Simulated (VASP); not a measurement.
# MoSe2 with AM05: from relaxation to properties, part 3 of 10

Aim: relax MoSe2 with AM05, compute its properties on that cell and hold them against experiment. The start is a cell from a database of measured crystal structures.

VASP 6.6.1, plane waves and PAW; the level of theory is named at each step.

So far, gap on the k-mesh (eV): step 2 (full relaxation (AM05)) 1.22; step 3 (second relaxation) 1.26. The relaxed cell has a = 3.265, c = 13.769 Å (conventional setting).

The database entry behind the starting cell has ideal inner coordinates that were not refined, so it need not match the best structure at ambient conditions.

### 4. Single point with fields (AM05)

Level of this step: AM05; plane waves and PAW (Mo_sv, Se) (VASP).

A single point on the relaxed cell gives a clean self-consistent state, with density, ELF and potential written out.

INCAR

```
SYSTEM = MoSe2
PREC = Accurate
ENCUT = 400
EDIFF = 1E-06
NELM = 100
ISMEAR = 0
SIGMA = 0.05
LREAL = .FALSE.
ALGO = Normal
GGA = AM
NBANDS = 32
LORBIT = 11
LWAVE = .FALSE.
LCHARG = .TRUE.
ISIF = 2
LELF = .TRUE.
LVHAR = .TRUE.
```

POSCAR

```
MoSe2
1.0
    3.2649915246      0.0000000000      0.0000000000
   -1.6324957624      2.8275656034      0.0000000000
    0.0000000000      0.0000000000     13.7693062551
Mo Se
2 4
Direct
    0.3333333333      0.6666666667      0.2500000000
    0.6666666667      0.3333333333      0.7500000000
    0.3333333333      0.6666666667      0.6292567208
    0.6666666667      0.3333333333      0.1292567208
    0.3333333333      0.6666666667      0.8707432792
    0.6666666667      0.3333333333      0.3707432792
```

KPOINTS

```
Automatic mesh
0
Gamma
8 8 2
0 0 0
```

Potentials, in the order of the species: Mo_sv and Se (PBE family, release 64).

Command:

```
$ mpirun -np 4 vasp_std
```

The log of the run:

```text
[banner, memory and clock lines left out]
running    4 mpi-ranks, on    1 nodes
 distrk:  each k-point on    4 cores,    1 groups
 distr:  one band on    1 cores,    4 groups

 POSCAR found type information on POSCAR MoSe
 POSCAR found :  2 types and       6 ions
 [... a notice as in an earlier step ...]

 LDA part: xc-table for (Slater+PW92), standard interpolation
 POSCAR, INCAR and KPOINTS ok, starting setup
 FFT: planning ... GRIDC
 FFT: planning ... GRID_SOFT
 FFT: planning ... GRID
 WAVECAR not read
 entering main loop
       N       E                     dE             d eps       ncg     rms          rms(c)
DAV:   1     0.363268381168E+03    0.36327E+03   -0.25597E+04  1496   0.122E+03
DAV:   2    -0.242971223070E+02   -0.38757E+03   -0.37772E+03  1600   0.331E+02
DAV:   3    -0.434165818820E+02   -0.19119E+02   -0.18959E+02  1608   0.651E+01
DAV:   4    -0.437897439217E+02   -0.37316E+00   -0.37173E+00  1568   0.880E+00
DAV:   5    -0.437981897948E+02   -0.84459E-02   -0.84409E-02  1640   0.116E+00    0.271E+01
DAV:   6    -0.424271458918E+02    0.13710E+01   -0.12976E+01  1400   0.195E+01    0.748E+00
DAV:   7    -0.420888308518E+02    0.33832E+00   -0.83735E+00  1416   0.134E+01    0.695E+00
DAV:   8    -0.417211420682E+02    0.36769E+00   -0.13576E+00  1552   0.621E+00    0.174E+00
DAV:   9    -0.417222887520E+02   -0.11467E-02   -0.12808E-01  1624   0.172E+00    0.992E-01
DAV:  10    -0.417185247323E+02    0.37640E-02   -0.24752E-02  1536   0.960E-01    0.130E-01
DAV:  11    -0.417188653647E+02   -0.34063E-03   -0.11734E-03  1664   0.169E-01    0.514E-02
DAV:  12    -0.417189391991E+02   -0.73834E-04   -0.33979E-04  1576   0.104E-01    0.221E-02
DAV:  13    -0.417189827067E+02   -0.43508E-04   -0.83465E-05  1472   0.414E-02    0.159E-02
DAV:  14    -0.417189898752E+02   -0.71685E-05   -0.23369E-05  1480   0.224E-02    0.476E-03
DAV:  15    -0.417189901027E+02   -0.22754E-06   -0.56177E-07  1064   0.370E-03
   1 F= -.41718990E+02 E0= -.41718990E+02  d E =-.628146E-26
```

It took 25 s on 4 MPI ranks of Intel Xeon Platinum 8375C at 2.90GHz (Ice Lake), shared host; peak memory 0.57 GiB; 92 s of CPU time.

From OUTCAR (step 4):

```text
  LATTYP: Found a hexagonal cell.
 ALAT       =     3.2649915246
 C/A-ratio  =     4.2172563547

 Found     20 irreducible k-points:

   ENCUT  =  400.0 eV  29.40 Ry    5.42 a.u.   5.32  5.32 22.45*2*pi/ulx,y,z

   NELECT =      52.0000    total number of electrons

 E-fermi :   5.9204

 k-point     1 :       0.0000    0.0000    0.0000
  band No.  band energies     occupation
    ...
     22       4.3129      2.00000
     23       4.3129      2.00000
     24       4.4319      2.00000
     25       4.7111      2.00000
     26       5.5602      2.00000
     27       8.4037      0.00000
     28       8.4037      0.00000
     29       8.4321      0.00000
     30       8.4321      0.00000
     31       8.6432      0.00000
    ...

 k-point     2 :       0.1250    0.0000    0.0000
  band No.  band energies     occupation
    ...
     22       3.9736      2.00000
     23       4.2826      2.00000
     24       4.7346      2.00000
     25       4.8963      2.00000
     26       5.3160      2.00000
     27       7.7826      0.00000
     28       7.9091      0.00000
     29       8.0357      0.00000
     30       8.0840      0.00000
     31       8.3075      0.00000
    ...

  Total       -0.0391613     -0.0391613      0.0493646      0.0000000     -0.0000000      0.0000000
  in kB       -0.4935841     -0.4935841      0.6221844      0.0000000     -0.0000000      0.0000000
  external PRESSURE =      -0.1216613 kB  Pullay stress =       0.0000000 kB

  energy-cutoff  :      400.00
  volume of cell :      127.12
      direct lattice vectors                 reciprocal lattice vectors
     3.264991525  0.000000000  0.000000000     0.306279509  0.176830557  0.000000000
    -1.632495762  2.827565603  0.000000000     0.000000000  0.353661114  0.000000000
     0.000000000  0.000000000 13.769306255     0.000000000  0.000000000  0.072625300

 POSITION                                       TOTAL-FORCE (eV/Angst)
 -----------------------------------------------------------------------------------
     -0.00000      1.88504      3.44233         0.000000     -0.000000      0.000000
      1.63250      0.94252     10.32698        -0.000000      0.000000      0.000000
     -0.00000      1.88504      8.66443         0.000000     -0.000000     -0.002084
      1.63250      0.94252      1.77978         0.000000      0.000000     -0.002084
     -0.00000      1.88504     11.98953         0.000000     -0.000000      0.002084
      1.63250      0.94252      5.10488        -0.000000      0.000000      0.002084
 -----------------------------------------------------------------------------------
    total drift:                               -0.000000      0.000000     -0.000000

  FREE ENERGIE OF THE ION-ELECTRON SYSTEM (eV)
  ---------------------------------------------------
  free  energy   TOTEN  =       -41.7189901027 eV

  energy  without entropy=      -41.7189901027  energy(sigma->0) =      -41.71899010

 total charge
# of ion       s       p       d       tot
------------------------------------------
    1        2.280   6.195   3.980  12.456
    2        2.280   6.195   3.980  12.456
    3        1.478   2.331   0.066   3.875
    4        1.478   2.331   0.066   3.875
    5        1.478   2.331   0.066   3.875
    6        1.478   2.331   0.066   3.875
--------------------------------------------------
tot         10.472  21.715   8.225  40.412

[... 5 parts as in an earlier step ...]

[... 6 further parts left out ...]
```

Numbers from this step:

```yaml
scf_cycles: 15
fermi_energy: 5.920 eV
pressure: -0.01217 GPa
```

Valence electrons inside each PAW sphere by angular momentum. Sphere charges, by row:

```csv
atom,s (e),p (e),d (e),tot (e)
Mo1,2.28,6.195,3.98,12.46
Mo2,2.28,6.195,3.98,12.46
Se3,1.478,2.331,0.066,3.875
Se4,1.478,2.331,0.066,3.875
Se5,1.478,2.331,0.066,3.875
Se6,1.478,2.331,0.066,3.875
```

Valence density in the ac plane at fractional y = 0.333, with atoms of Mo and Se within 0.2 Å of it. It is the smooth field of the valence electrons, not physical close to the nuclei.

Ten steps, logarithmic in the rise over the least value, from '0' (0.0 e/Å³) to '9' (6.9 e/Å³), each cell a mean:
```
00000000000000000
22232221100000111
34444433221111223
44444443333333333
33333334567777654
43323346799999875
33333345789999865
33333334455555443
44444443322222233
33443332211111122
11222111000000001
00000000000000000
00000001122222111
21101123445555443
32222344554334554
43222345554334554
33333334444444444
44555443333333333
34444433333333333
33333344555555544
43222345553014554
32112234555455554
11000112344444332
00000000011111100
```
Columns run along a (3.3 Å), rows up along c (13.8 Å). Atoms in or near the plane, at fractional coordinates: Mo at (0.67, 0.75), Se at (0.67, 0.13), Se at (0.67, 0.37).

ELF in the ac plane at fractional y = 0.333, with atoms of Mo and Se within 0.2 Å of it. It is the smooth field of the valence electrons, not physical close to the nuclei.

Ten even steps from '0' (0.02) to '9' (0.93), each cell a mean:
```
12332210000000000
67777653100000024
78888775421111246
77777765422222346
34555432345555432
22332224776557763
22333223677667753
56666543233333223
78888776432112346
78888765311001235
45666542100000012
00111000000000000
10000023567777653
52001368999999998
74212589988778898
74223578886557888
32111245677777765
22333222222222221
22222222344444432
53112357887777877
75213688876556888
74112579999889998
41000257999999987
00000001234554321
```
Columns run along a (3.3 Å), rows up along c (13.8 Å). Atoms in or near the plane, at fractional coordinates: Mo at (0.67, 0.75), Se at (0.67, 0.13), Se at (0.67, 0.37).

Electrostatic potential energy in the ac plane at fractional y = 0.333, with atoms of Mo and Se within 0.2 Å of it. With pseudopotentials it is smooth inside the atoms' cores, unlike the true potential.

Ten even steps from '_' (-51 eV) to '@' (4 eV), each cell a mean:
```
@@@@@@@@@@@@@@@@@@@@@@@@@@@@@@@@@@
@@@@@@@@@@@@@@@@@@@@@@@@@@@@@@@@@@
%%%%######%%%%@@@@@@@@@@@@@@@@@@@@
%%%%######%%%%%%@@@@%%%%%%%%@@@@%%
%%%%@@@@@@%%%%##++==--::::--==**%%
##%%@@@@@@%%**--..____________..==
%%%%@@@@@@%%##==::____________::++
%%%%%%%%%%%%%%%%##**++++++**##%%%%
%%%%######%%%%@@@@@@@@@@@@@@@@@@%%
%%%%%%%%%%%%@@@@@@@@@@@@@@@@@@@@@@
@@@@@@@@@@@@@@@@@@@@@@@@@@@@@@@@@@
@@@@@@@@@@@@@@@@@@@@@@@@@@@@@@@@@@
@@@@@@@@@@@@@@@@@@@@@@@@@@@@@@@@@@
@@@@@@@@@@@@@@%%##**++====++**%%@@
%%@@@@@@@@@@%%++::__..----..__--##
%%@@@@@@@@%%%%**::__..::::____--##
%%%%%%%%%%%%%%%%%%##**++++**##%%%%
##**++++****##%%%%@@@@@@@@@@@@%%%%
%%##******##%%%%%%%%%%%%%%%%%%%%%%
%%%%%%%%%%%%%%%%**==--::::--++##%%
%%@@@@@@@@%%%%++..__::==--..__::**
%%@@@@@@@@@@%%##--..........::++##
@@@@@@@@@@@@@@@@@@%%########%%@@@@
@@@@@@@@@@@@@@@@@@@@@@@@@@@@@@@@@@
```
Columns run along a (3.3 Å; values clipped at the 3rd and 97th percentile), rows up along c (13.8 Å). Atoms in or near the plane, at fractional coordinates: Mo at (0.67, 0.75), Se at (0.67, 0.13), Se at (0.67, 0.37).

In this run the pressure is -0.01 GPa, small enough to go on.

### 5. Band structure (AM05)

The mesh alone shows little of the dispersion and can miss band extrema, so KPOINTS_OPT adds a path through the symmetry points after the self-consistent cycle.

INCAR

```
SYSTEM = MoSe2
PREC = Accurate
ENCUT = 400
EDIFF = 1E-06
NELM = 100
ISMEAR = 0
SIGMA = 0.05
LREAL = .FALSE.
ALGO = Normal
GGA = AM
NBANDS = 42
LORBIT = 11
LWAVE = .FALSE.
LCHARG = .FALSE.
KPAR = 4
```

POSCAR is that of step 4.

KPOINTS is that of step 4.

KPOINTS_OPT

```
Line mode
16
Line-mode
Reciprocal
  0.00000000   0.00000000   0.00000000 GAMMA
  0.50000000   0.00000000   0.00000000 M

  0.50000000   0.00000000   0.00000000 M
  0.33333333   0.33333333   0.00000000 K

  0.33333333   0.33333333   0.00000000 K
  0.00000000   0.00000000   0.00000000 GAMMA

  0.00000000   0.00000000   0.00000000 GAMMA
  0.00000000   0.00000000   0.50000000 A

  0.00000000   0.00000000   0.50000000 A
  0.50000000   0.00000000   0.50000000 L

  0.50000000   0.00000000   0.50000000 L
  0.33333333   0.33333333   0.50000000 H

  0.33333333   0.33333333   0.50000000 H
  0.00000000   0.00000000   0.50000000 A

  0.50000000   0.00000000   0.50000000 L
  0.50000000   0.00000000   0.00000000 M

  0.33333333   0.33333333   0.00000000 K
  0.33333333   0.33333333   0.50000000 H
```

Command:

```
$ mpirun -np 4 vasp_std
```

The log of the run:

```text
[... set-up lines as in an earlier step ...]
 entering main loop
       N       E                     dE             d eps       ncg     rms          rms(c)
DAV:   1     0.360007129890E+03    0.36001E+03   -0.24525E+04  1888   0.935E+02
DAV:   2    -0.264501142895E+02   -0.38646E+03   -0.36965E+03  2022   0.277E+02
DAV:   3    -0.435927514655E+02   -0.17143E+02   -0.16874E+02  2030   0.534E+01
DAV:   4    -0.437966860607E+02   -0.20393E+00   -0.20364E+00  1964   0.594E+00
DAV:   5    -0.437984403594E+02   -0.17543E-02   -0.17537E-02  1980   0.577E-01    0.271E+01
DAV:   6    -0.424268023592E+02    0.13716E+01   -0.61114E+00  1774   0.149E+01    0.737E+00
DAV:   7    -0.421124874387E+02    0.31431E+00   -0.37890E+00  1706   0.104E+01    0.689E+00
DAV:   8    -0.417201917532E+02    0.39230E+00   -0.54571E-01  1746   0.471E+00    0.165E+00
DAV:   9    -0.417215503893E+02   -0.13586E-02   -0.99844E-02  1970   0.125E+00    0.108E+00
DAV:  10    -0.417185375828E+02    0.30128E-02   -0.12221E-02  1812   0.634E-01    0.165E-01
DAV:  11    -0.417188405804E+02   -0.30300E-03   -0.73984E-04  1856   0.116E-01    0.760E-02
DAV:  12    -0.417189342925E+02   -0.93712E-04   -0.84757E-05  1764   0.356E-02    0.258E-02
DAV:  13    -0.417189845115E+02   -0.50219E-04   -0.72949E-05  1786   0.322E-02    0.176E-02
DAV:  14    -0.417189887251E+02   -0.42136E-05   -0.76514E-06  1726   0.131E-02    0.335E-03
DAV:  15    -0.417189900912E+02   -0.13661E-05   -0.16419E-06  1516   0.454E-03    0.389E-03
DAV:  16    -0.417189901891E+02   -0.97950E-07   -0.18463E-07  1240   0.179E-03
   1 F= -.41718990E+02 E0= -.41718990E+02  d E =-.245547E-17
 Start KPOINTS_OPT (optional k-point list driver)
k-point batch [1-20\144]
       N       E                     dE             ncg
DAV:   1    -0.312663775684E+04   -0.22258E+05     1896
DAV:   2    -0.107799396908E+05   -0.76533E+04     2028
DAV:   3    -0.111042727106E+05   -0.32433E+03     2002
DAV:   4    -0.111080698102E+05   -0.37971E+01     1922
DAV:   5    -0.111081018275E+05   -0.32017E-01     1924
DAV:   6    -0.111081022975E+05   -0.46994E-03     1982
DAV:   7    -0.111081023063E+05   -0.88521E-05     1944
DAV:   8    -0.111081023065E+05   -0.18294E-06     1358
[...]
k-point batch [141-144\144]
       N       E                     dE             ncg
DAV:   1     0.281640081963E+05   -0.83020E+04      384
DAV:   2     0.267097910901E+05   -0.14542E+04      386
DAV:   3     0.266461656904E+05   -0.63625E+02      416
DAV:   4     0.266454303263E+05   -0.73536E+00      360
DAV:   5     0.266454249425E+05   -0.53839E-02      380
DAV:   6     0.266454248725E+05   -0.69935E-04      360
DAV:   7     0.266454248713E+05   -0.12569E-05      368
DAV:   8     0.266454248712E+05   -0.30483E-07      264
```

It took 1.7 min on 4 MPI ranks; peak memory 1.1 GiB.

Parts of OUTCAR (step 5):

```text
   k-points           NKPTS =     20   k-points in BZ     NKDIM =     20   number of bands    NBANDS=     42

   NELECT =      52.0000    total number of electrons

 E-fermi :   5.8435

 k-point     1 :       0.0000    0.0000    0.0000
  band No.  band energies     occupation
    ...
     22       4.3129      2.00000
     23       4.3129      2.00000
     24       4.4320      2.00000
     25       4.7110      2.00000
     26       5.5601      2.00000
     27       8.4037      0.00000
     28       8.4037      0.00000
     29       8.4321      0.00000
     30       8.4321      0.00000
     31       8.6429      0.00000
    ...

  Total       -0.0333633     -0.0333633      0.0573616      0.0000000      0.0000000      0.0000000
  in kB       -0.4205067     -0.4205067      0.7229774      0.0000000      0.0000000      0.0000000
  external PRESSURE =      -0.0393454 kB  Pullay stress =       0.0000000 kB

 POSITION                                       TOTAL-FORCE (eV/Angst)
 -----------------------------------------------------------------------------------
     -0.00000      1.88504      3.44233         0.000000     -0.000000      0.000000
      1.63250      0.94252     10.32698        -0.000000      0.000000      0.000000
     -0.00000      1.88504      8.66443        -0.000000     -0.000000     -0.001556
      1.63250      0.94252      1.77978         0.000000     -0.000000     -0.001556
     -0.00000      1.88504     11.98953        -0.000000     -0.000000      0.001556
      1.63250      0.94252      5.10488         0.000000     -0.000000      0.001556
 -----------------------------------------------------------------------------------
    total drift:                               -0.000000      0.000000     -0.000000

  FREE ENERGIE OF THE ION-ELECTRON SYSTEM (eV)
  ---------------------------------------------------
  free  energy   TOTEN  =       -41.7189901891 eV

  energy  without entropy=      -41.7189901891  energy(sigma->0) =      -41.71899019

[... 9 parts as in an earlier step ...]

[... 7 further parts left out ...]
```

Spin-orbit coupling is off here; it would split degenerate levels.

Numbers from this step:

```yaml
scf_cycles: 16
bands: 42
fermi_energy: 5.843 eV
pressure: -0.003935 GPa
least_gap_on_mesh_and_path: 1.167 eV
least_direct_gap_on_mesh_and_path: 1.537 eV
conduction_bottom_at_k: 0.1778, 0.1778, 0
least_direct_gap_at_k: 0.3333, 0.3333, 0
```

The electronic bands at the labelled points (eV, zero at the valence-band top; v1 is the highest filled band, c1 the lowest empty one):

```csv
point,v4,v3,v2,v1,c1,c2,c3,c4
Γ,-1.25,-1.13,-0.85,0.00,2.84,2.84,2.87,2.87
0.53 of the way,-1.40,-1.30,-1.12,-1.01,1.45,2.11,2.12,2.22
M,-0.92,-0.89,-0.78,-0.67,1.89,1.91,2.19,2.42
0.47 of the way,-2.19,-1.96,-0.46,-0.35,1.79,1.89,2.47,2.62
K,-2.27,-2.27,-0.19,-0.08,1.46,1.46,2.12,2.75
0.47 of the way,-1.28,-1.12,-0.88,-0.83,1.17,1.83,2.08,2.10
Γ,-1.25,-1.13,-0.85,0.00,2.84,2.84,2.87,2.87
0.53 of the way,-1.25,-1.25,-0.49,-0.06,2.85,2.85,2.87,2.87
A,-1.26,-1.26,-0.22,-0.22,2.86,2.86,2.86,2.86
0.53 of the way,-1.42,-1.42,-1.03,-1.03,1.73,1.73,2.16,2.16
L,-0.90,-0.90,-0.73,-0.73,1.90,1.90,2.31,2.31
0.53 of the way,-2.11,-2.11,-0.37,-0.37,1.79,1.79,2.59,2.59
H,-2.32,-2.32,-0.14,-0.14,1.46,1.46,2.42,2.42
0.53 of the way,-1.12,-1.12,-0.87,-0.87,1.51,1.51,2.14,2.14
A,-1.26,-1.26,-0.22,-0.22,2.86,2.86,2.86,2.86
jump to L,-0.90,-0.90,-0.73,-0.73,1.90,1.90,2.31,2.31
0.53 of the way,-0.91,-0.90,-0.76,-0.69,1.89,1.91,2.22,2.39
M,-0.92,-0.89,-0.78,-0.67,1.89,1.91,2.19,2.42
jump to K,-2.27,-2.27,-0.19,-0.08,1.46,1.46,2.12,2.75
0.53 of the way,-2.30,-2.30,-0.18,-0.10,1.46,1.46,2.22,2.64
H,-2.32,-2.32,-0.14,-0.14,1.46,1.46,2.42,2.42
```

Of the projections kept (Mo, Se), the largest for each band there; the rest of the weight can lie on other orbitals:

```csv
point,v4,v3,v2,v1,c1,c2,c3,c4
Γ,Mo 0.67,Se 0.94,Mo 0.84,Mo 0.76,Se 0.62,Se 0.62,Se 0.62,Se 0.62
M,Mo 0.65,Mo 0.71,Se 0.84,Se 0.83,Mo 0.96,Mo 0.95,Mo 0.91,Mo 0.90
K,Se 0.60,Se 0.60,Mo 0.85,Mo 0.84,Mo 0.92,Mo 0.92,Mo 0.75,Mo 0.72
Γ,Mo 0.67,Se 0.94,Mo 0.84,Mo 0.76,Se 0.62,Se 0.62,Se 0.63,Se 0.63
A,Mo 0.67,Mo 0.67,Mo 0.71,Mo 0.71,Se 0.62,Se 0.62,Se 0.62,Se 0.62
L,Mo 0.68,Mo 0.68,Se 0.84,Se 0.84,Mo 0.95,Mo 0.95,Mo 0.91,Mo 0.91
```

The path lowers the gap by 0.10 eV against the mesh alone, so a band edge lies off the mesh.

[end of part 3 of 10]

[Lines on the potential files, build, host, timing and source positions are cut from VASP's logs without a mark.]

[Logs are printed without paths, hosts, clocks, repeated set-up lines and the standing remarks that a program may print on its own settings, such as how far it seeks lower states.]

[Hosts, paths, dates, database ids (printed as entryN), source tags and the programs' standing remarks are cut or masked in the printed files.]

[In band tables of VASP the shares of atoms and orbitals are scaled to a sum of 1 inside the atoms' spheres.]
